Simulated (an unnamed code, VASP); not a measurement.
# Cross-check of Ti3N2F2 (Ti3N2F2 MXene sheet) between VASP and the unnamed code

Wanted: the spread between two codes on one cell, functional and k mesh. The cell is taken from a series of runs on this material, whose earlier steps may have relaxed, scaled, displaced or heated it; both programs get it as it stands.

Calculated with the unnamed code; plane waves, with VASP 6.6.1 beside it; PBE.

## 1. The starting structure

The cell holds 7 atoms: 2 F, 3 Ti and 2 N. Its edges and angles: a = 3.019 Å, b = 3.019 Å, c = 38.300 Å, α = 90.0°, β = 90.0°, γ = 120.0°. It derives from Ti3N2F2. Vacuum lies along c.

Coordinates:

```
F Ti N
1.0
     3.01925    0.00000    0.00000
    -1.50962    2.61474    0.00000
     0.00000    0.00000   38.30028
F Ti N
2 3 2
Cartesian
  0.0000 0.0000 6.2439
  0.0000 0.0000 13.4561
  0.0000 1.7432 7.5108
  0.0000 0.0000 9.8500
  1.5096 0.8716 12.1892
  1.5096 0.8716 8.5984
  0.0000 1.7432 11.1016
```

## 2. VASP: zone-centre phonons, PBE

Second derivatives magnify differences that forces hide, and they need a tight electronic threshold.

Lines of VASP's logs that name or quote its potential files are left out.

File INCAR:

```
SYSTEM = Ti3N2F2
PREC = Accurate
ENCUT = 600
EDIFF = 1E-08
NELM = 120
ISMEAR = 1
SIGMA = 0.2
LREAL = .FALSE.
ALGO = Normal
GGA = PE
NBANDS = 37
LASPH = .TRUE.
LORBIT = 11
LWAVE = .FALSE.
LCHARG = .FALSE.
ISIF = 2
LDIPOL = .TRUE.
IDIPOL = 3
DIPOL = 0.5 0.5 0.257
LVHAR = .TRUE.
IBRION = 8
GGA_COMPAT = .FALSE.
NELMDL = -8
KPAR = 2
```

File POSCAR:

```
Ti3N2F2
1.0
    3.0192466924      0.0000000000      0.0000000000
   -1.5096233462      2.6147443359      0.0000000000
    0.0000000000      0.0000000000     38.3002827643
F Ti N
2 3 2
Direct
    0.0000000000      0.0000000000      0.1630257741
    0.0000000000      0.0000000000      0.3513307418
    0.3333333333      0.6666666667      0.1961022938
    0.0000000000      0.0000000000      0.2571782579
    0.6666666667      0.3333333333      0.3182542221
    0.6666666667      0.3333333333      0.2244985318
    0.3333333333      0.6666666667      0.2898579841
```

File KPOINTS:

```
Automatic mesh
0
Gamma
6 6 1
0 0 0
```

The projector-augmented-wave data sets are F, Ti_sv and N (PBE family, release 64).

Run with:

```console
mpirun -np 2 vasp_std
```

Numbers of over 12 decimals in the logs are rounded to 6 here.

Log:

```text
[banner, memory and clock lines left out]
running    2 mpi-ranks, on    1 nodes
 distrk:  each k-point on    1 cores,    2 groups
 distr:  one band on    1 cores,    1 groups

 POSCAR found type information on POSCAR F TiN
 POSCAR found :  3 types and       7 ions
 LDA part: xc-table for (Slater+PW92), standard interpolation
 POSCAR, INCAR and KPOINTS ok, starting setup
 FFT: planning ... GRIDC
 FFT: planning ... GRID_SOFT
 FFT: planning ... GRID
 WAVECAR not read
 entering main loop
       N       E                     dE             d eps       ncg     rms          rms(c)
DAV:   1     0.832824059754E+03    0.83282E+03   -0.32979E+04   606   0.165E+03
DAV:   2     0.640543407561E+02   -0.76877E+03   -0.75202E+03   627   0.475E+02
DAV:   3    -0.620941782000E+02   -0.12615E+03   -0.12509E+03   747   0.188E+02
DAV:   4    -0.728264146038E+02   -0.10732E+02   -0.10697E+02   828   0.531E+01
DAV:   5    -0.737330962957E+02   -0.90668E+00   -0.90636E+00   783   0.114E+01
DAV:   6    -0.737648305522E+02   -0.31734E-01   -0.31732E-01   820   0.257E+00
DAV:   7    -0.737663714142E+02   -0.15409E-02   -0.15408E-02   791   0.418E-01
DAV:   8    -0.737663977846E+02   -0.26370E-04   -0.26370E-04   820   0.714E-02    0.294E+01
DAV:   9    -0.612798385828E+02    0.12487E+02   -0.12814E+02   785   0.832E+01    0.140E+01
DAV:  10    -0.635098468541E+02   -0.22300E+01   -0.57135E+01   758   0.480E+01    0.178E+01
DAV:  11    -0.595943215073E+02    0.39155E+01   -0.36159E+01   781   0.324E+01    0.649E+00
DAV:  12    -0.593543277131E+02    0.23999E+00   -0.23131E+00   751   0.949E+00    0.134E+00
DAV:  13    -0.593482952125E+02    0.60325E-02   -0.33160E-01   775   0.325E+00    0.101E+00
DAV:  14    -0.593457329102E+02    0.25623E-02   -0.36824E-02   731   0.150E+00    0.490E-01
[...]
DAV:  28    -0.593439952685E+02   -0.35070E-05   -0.92467E-08   509   0.136E-03    0.274E-04
DAV:  29    -0.593439963207E+02   -0.10523E-05   -0.14733E-08   430   0.570E-04    0.218E-04
DAV:  30    -0.593439966094E+02   -0.28868E-06   -0.20811E-09   345   0.341E-04    0.116E-04
DAV:  31    -0.593439967381E+02   -0.12866E-06   -0.12092E-09   347   0.322E-04    0.352E-05
DAV:  32    -0.593439967935E+02   -0.55401E-07   -0.28463E-10   329   0.208E-04    0.562E-05
DAV:  33    -0.593439968282E+02   -0.34767E-07    0.83769E-10   334   0.145E-04    0.456E-05
DAV:  34    -0.593439968479E+02   -0.19654E-07    0.11840E-09   324   0.112E-04    0.148E-05
DAV:  35    -0.593439968570E+02   -0.91359E-08    0.12402E-09   319   0.702E-05
   1 F= -.59343997E+02 E0= -.59346775E+02  d E =0.833587E-02
 Linear response reoptimize wavefunctions to high precision
DAV:   1    -0.593439968642E+02   -0.71441E-08    0.14016E-09   319   0.544E-05
DAV:   2    -0.593439968642E+02   -0.29104E-10    0.14462E-09   319   0.191E-05
DAV:   3    -0.593439968644E+02   -0.24738E-09    0.14567E-09   319   0.113E-05
 Linear response DOF=           8
 Linear response progress:
  Degree of freedom:   1/  8
       N       E                     dE             d eps       ncg     rms          rms(c)
RMM:   1    -0.534752556823E+00   -0.53475E+00    0.48664E-01  2998   0.278E+00
RMM:   2    -0.519745429308E+00    0.15007E-01   -0.20397E-02  2605   0.619E-01    0.108E-01
RMM:   3    -0.521754204827E+00   -0.20088E-02   -0.31346E-03  3174   0.181E-01    0.624E-02
RMM:   4    -0.523084969070E+00   -0.13308E-02   -0.10834E-03  3312   0.865E-02    0.260E-02
RMM:   5    -0.523656292777E+00   -0.57132E-03   -0.24495E-04  3246   0.464E-02    0.224E-02
RMM:   6    -0.523656314631E+00   -0.21853E-07   -0.74499E-05  3177   0.261E-02    0.126E-02
RMM:   7    -0.523637191034E+00    0.19124E-04   -0.26125E-05  3248   0.168E-02    0.712E-03
RMM:   8    -0.523596286095E+00    0.40905E-04   -0.12047E-05  3199   0.111E-02    0.140E-03
[...]
RMM:  10    -0.691284427244E+00   -0.34463E-04   -0.11244E-04  2400   0.154E-02    0.560E-04
RMM:  11    -0.691322935437E+00   -0.38508E-04   -0.81505E-05  2341   0.113E-02    0.443E-04
RMM:  12    -0.691308315381E+00    0.14620E-04   -0.73605E-05  2406   0.843E-03    0.205E-04
RMM:  13    -0.691310372367E+00   -0.20570E-05   -0.65358E-05  2401   0.674E-03    0.342E-04
RMM:  14    -0.691311030522E+00   -0.65815E-06   -0.63826E-05  2377   0.566E-03    0.385E-04
RMM:  15    -0.691313008421E+00   -0.19779E-05   -0.54305E-05  2356   0.499E-03    0.409E-04
RMM:  16    -0.691314367582E+00   -0.13592E-05   -0.40109E-05  2371   0.450E-03    0.447E-04
RMM:  17    -0.691314732459E+00   -0.36488E-06   -0.49747E-05  2331   0.410E-03    0.487E-04
RMM:  18    -0.691315384825E+00   -0.65237E-06   -0.32915E-05  2347   0.378E-03    0.528E-04
RMM:  19    -0.691317445305E+00   -0.20605E-05   -0.29194E-05  2122   0.359E-03    0.455E-04
 first order change of Fermi-energy   0.19188E-03
 force on displaced ion       4 direction 1 :  -9.349   0.000   0.000
 Linear response progress:
  Degree of freedom:   6/  8
       N       E                     dE             d eps       ncg     rms          rms(c)
RMM:   1    -0.118557454580E+01   -0.11856E+01    0.70983E-01   771   0.737E+01
RMM:   2    -0.131079782297E+01   -0.12522E+00   -0.35356E+00   889   0.565E+00    0.279E+00
RMM:   3    -0.877184331965E+01   -0.74610E+01    0.96926E-01  1093   0.972E+00    0.237E+01
RMM:   4    -0.124985363362E+01    0.75220E+01   -0.44942E+00   951   0.749E+00    0.127E+00
RMM:   5    -0.919277029491E+00    0.33058E+00   -0.58564E-01   984   0.222E+00    0.661E-01
RMM:   6    -0.876479738937E+00    0.42797E-01   -0.45570E-02  1116   0.863E-01    0.211E-01
RMM:   7    -0.879319011752E+00   -0.28393E-02   -0.15844E-02  1129   0.420E-01    0.163E-01
RMM:   8    -0.879459820671E+00   -0.14081E-03   -0.36757E-03  1200   0.192E-01    0.126E-01
RMM:   9    -0.879530478124E+00   -0.70657E-04    0.24437E-04  1153   0.111E-01    0.110E-01
RMM:  10    -0.880416950991E+00   -0.88647E-03   -0.12385E-03  1093   0.123E-01    0.784E-02
RMM:  11    -0.880511747438E+00   -0.94796E-04   -0.12382E-03  1140   0.963E-02    0.325E-02
RMM:  12    -0.880390999909E+00    0.12075E-03    0.19311E-04  1222   0.519E-02    0.225E-02
RMM:  13    -0.880396248212E+00   -0.52483E-05    0.20988E-04  1115   0.361E-02    0.883E-03
RMM:  14    -0.880476240950E+00   -0.79993E-04    0.33933E-05  1244   0.238E-02    0.438E-03
[...]
RMM:  22    -0.880680307668E+00   -0.83189E-05   -0.59776E-06  1180   0.273E-03    0.126E-04
RMM:  23    -0.880680871605E+00   -0.56394E-06   -0.78556E-08  1233   0.231E-03    0.730E-05
RMM:  24    -0.880681982336E+00   -0.11107E-05   -0.42321E-06  1229   0.200E-03    0.747E-05
RMM:  25    -0.880682023842E+00   -0.41506E-07   -0.26886E-06  1238   0.177E-03    0.874E-05
RMM:  26    -0.880682161734E+00   -0.13789E-06   -0.62174E-07  1251   0.158E-03    0.131E-04
RMM:  27    -0.880682330721E+00   -0.16899E-06   -0.34439E-06  1170   0.149E-03    0.120E-04
RMM:  28    -0.880682089590E+00    0.24113E-06   -0.42429E-06  1204   0.136E-03    0.119E-04
RMM:  29    -0.880681744569E+00    0.34502E-06   -0.16993E-06  1216   0.125E-03    0.118E-04
 first order change of Fermi-energy   0.20968E+00
 force on displaced ion       4 direction 3 :   0.000   0.000 -40.525
 Linear response progress:
  Degree of freedom:   7/  8
       N       E                     dE             d eps       ncg     rms          rms(c)
RMM:   1    -0.240747945657E+00   -0.24075E+00    0.40230E-02  3356   0.207E+00
RMM:   2    -0.227670528815E+00    0.13077E-01   -0.22131E-02  3008   0.612E-01    0.186E-01
RMM:   3    -0.229635863856E+00   -0.19653E-02   -0.75476E-03  3298   0.254E-01    0.101E-01
RMM:   4    -0.231206093326E+00   -0.15702E-02   -0.20393E-03  3377   0.147E-01    0.328E-02
RMM:   5    -0.231588594418E+00   -0.38250E-03   -0.61925E-04  3453   0.772E-02    0.536E-02
RMM:   6    -0.231598335047E+00   -0.97406E-05   -0.15972E-04  3226   0.485E-02    0.336E-02
RMM:   7    -0.231603445504E+00   -0.51105E-05   -0.77713E-05  3436   0.325E-02    0.119E-02
RMM:   8    -0.231640369518E+00   -0.36924E-04   -0.35757E-05  3605   0.198E-02    0.267E-03
RMM:   9    -0.231627677396E+00    0.12692E-04   -0.25976E-05  3757   0.114E-02    0.160E-03
RMM:  10    -0.231631139024E+00   -0.34616E-05   -0.13424E-05  3715   0.665E-03    0.899E-04
RMM:  11    -0.231636118231E+00   -0.49792E-05   -0.10103E-05  3819   0.414E-03    0.265E-04
RMM:  12    -0.231637656908E+00   -0.15387E-05   -0.30632E-06  3772   0.257E-03    0.195E-04
RMM:  13    -0.231638077984E+00   -0.42108E-06   -0.31794E-06  3838   0.166E-03    0.118E-04
RMM:  14    -0.231638397116E+00   -0.31913E-06   -0.68663E-07  3776   0.109E-03    0.492E-05
RMM:  15    -0.231638450927E+00   -0.53811E-07   -0.15048E-06  3841   0.733E-04    0.246E-05
RMM:  16    -0.231638500134E+00   -0.49208E-07   -0.62876E-07  3762   0.510E-04    0.199E-05
RMM:  17    -0.231638590112E+00   -0.89977E-07   -0.16605E-07  3777   0.367E-04    0.762E-06
RMM:  18    -0.231638677868E+00   -0.87757E-07   -0.21564E-07  3772   0.279E-04    0.869E-06
RMM:  19    -0.231638664001E+00    0.13868E-07    0.19993E-07  3789   0.221E-04    0.487E-06
RMM:  20    -0.231638729832E+00   -0.65831E-07    0.11251E-07  3662   0.185E-04    0.631E-06
RMM:  21    -0.231638727700E+00    0.21322E-08    0.48027E-08  3769   0.161E-04    0.480E-06
 first order change of Fermi-energy   0.79240E-04
 force on displaced ion       6 direction 1 : -13.400   0.006   0.001
 Linear response progress:
  Degree of freedom:   8/  8
       N       E                     dE             d eps       ncg     rms          rms(c)
RMM:   1    -0.473221898479E+00   -0.47322E+00   -0.93869E-01  1357   0.528E+00
RMM:   2    -0.308559459804E+00    0.16466E+00   -0.34414E-01   866   0.230E+00    0.121E+00
RMM:   3    -0.166320229155E+01   -0.13546E+01    0.24055E-02  1083   0.406E+00    0.998E+00
RMM:   4    -0.288632472200E+00    0.13746E+01   -0.46270E-01   904   0.320E+00    0.499E-01
RMM:   5    -0.263947318660E+00    0.24685E-01   -0.28874E-02   880   0.811E-01    0.264E-01
RMM:   6    -0.263093543110E+00    0.85378E-03   -0.50843E-03   971   0.386E-01    0.126E-01
RMM:   7    -0.263878452568E+00   -0.78491E-03   -0.30160E-03  1026   0.188E-01    0.134E-01
RMM:   8    -0.263971756125E+00   -0.93304E-04   -0.12189E-03  1102   0.899E-02    0.345E-02
RMM:   9    -0.264073877727E+00   -0.10212E-03   -0.37283E-04  1137   0.479E-02    0.192E-02
RMM:  10    -0.264056263445E+00    0.17614E-04   -0.30473E-04  1159   0.263E-02    0.562E-03
RMM:  11    -0.264057593563E+00   -0.13301E-05   -0.16631E-04  1206   0.147E-02    0.303E-03
RMM:  12    -0.264065731066E+00   -0.81375E-05   -0.10054E-04  1201   0.908E-03    0.191E-03
RMM:  13    -0.264066423494E+00   -0.69243E-06   -0.73586E-05  1231   0.504E-03    0.123E-03
RMM:  14    -0.264069989201E+00   -0.35657E-05   -0.38816E-05  1201   0.364E-03    0.372E-04
[...]
RMM:  30    -0.264085216967E+00   -0.73553E-08   -0.29451E-07  1192   0.146E-04    0.420E-05
RMM:  31    -0.264085216718E+00    0.24860E-09   -0.32870E-07  1132   0.140E-04    0.483E-05
RMM:  32    -0.264085214580E+00    0.21386E-08   -0.23349E-07  1155   0.136E-04    0.554E-05
RMM:  33    -0.264085189951E+00    0.24628E-07   -0.26634E-07  1148   0.134E-04    0.617E-05
RMM:  34    -0.264085176599E+00    0.13353E-07   -0.17883E-07  1169   0.129E-04    0.690E-05
RMM:  35    -0.264085174195E+00    0.24040E-08   -0.21854E-07  1142   0.124E-04    0.743E-05
RMM:  36    -0.264085177462E+00   -0.32673E-08   -0.12425E-07  1048   0.124E-04    0.772E-05
RMM:  37    -0.264085173728E+00    0.37335E-08   -0.10065E-07  1027   0.124E-04    0.787E-05
 first order change of Fermi-energy   0.95126E-01
 force on displaced ion       6 direction 3 :   0.000   0.000  -4.071
 Linear response finished
```

## Going back: the dipole correction in a response run

The input of VASP's phonon run in step 2 combines linear response (IBRION = 8) with the dipole correction (LDIPOL). VASP doesn't warn of that, but in this version the combination can spoil the modes that move atoms along the normal. The modes show it: a free slab can be moved in any direction at no cost, so three of them must be zero, yet only two lie within 10 cm⁻¹ of zero.

The rerun leaves the dipole correction out. Changes to INCAR:

```diff
-LDIPOL = .TRUE.
-IDIPOL = 3
-DIPOL = 0.5 0.5 0.257
-LVHAR = .TRUE.
```

VASP rounds the bands to 40 for these ranks. The runs side by side:

| run | LDIPOL |
| --- | --- |
| first run | on |
| rerun | off |
| finite displacements | on |

The modes in cm⁻¹, with imaginary ones negative and each column sorted, so that a row need not be the same vibration throughout:

| no. | first run | rerun | finite displacements |
| --- | --- | --- | --- |
| 1 | -598.5 | -0.8 | -0.5 |
| 2 | -1.2 | -0.8 | -0.5 |
| 3 | -1.2 | -0.5 | -0.3 |
| 4 | 119.3 | 119.4 | 118.7 |
| 5 | 119.3 | 119.4 | 118.7 |
| 6 | 178.9 | 174.6 | 174.3 |
| 7 | 202.7 | 201.1 | 200.8 |
| 8 | 202.7 | 201.1 | 200.8 |
| 9 | 256.3 | 256.4 | 255.4 |
| 10 | 256.3 | 256.4 | 255.4 |
| 11 | 262.7 | 262.8 | 261.6 |
| 12 | 262.7 | 262.8 | 261.6 |
| 13 | 282.2 | 272.2 | 272.6 |
| 14 | 476.4 | 476.2 | 466.3 |
| 15 | 495.7 | 480.8 | 475.5 |
| 16 | 528.5 | 529.0 | 528.7 |
| 17 | 538.0 | 537.5 | 535.3 |
| 18 | 538.0 | 537.5 | 535.5 |
| 19 | 547.1 | 542.7 | 535.5 |
| 20 | 547.1 | 547.1 | 546.2 |
| 21 | 726.3 | 547.1 | 546.2 |

Finite displacements (IBRION = 6) are an independent check, and do work with the dipole correction. Row by row, the rerun and that check differ most at no. 14 (476.2 against 466.3 cm⁻¹). Where the two methods differ, the frequency stays in doubt. The first run was on 2 MPI ranks of Intel Xeon 6975P-C (Granite Rapids), shared host. The new runs used another build of VASP 6.6.1, on 8 MPI ranks of AMD EPYC (Zen 4) in a virtual machine, shared host.

Row by row, the first run and the rerun differ most at no. 1 (-598.5 against -0.8 cm⁻¹), no. 15 (495.7 against 480.8 cm⁻¹) and no. 21 (726.3 against 547.1 cm⁻¹). The new values replace the first ones. The other numbers above are still those of the first settings.

(Continued in part 2 of 3.)

[Lines on the potential files, build, host, timing and source positions are cut from VASP's logs without a mark.]

[Logs are printed without paths, hosts, clocks, repeated set-up lines and the standing remarks that a program may print on its own settings, such as how far it seeks lower states.]

[Hosts, paths, dates, database ids (printed as entryN), source tags and the programs' standing remarks are cut or masked in the printed files.]

[VASP runs that did not converge can be left out without a line of their own.]
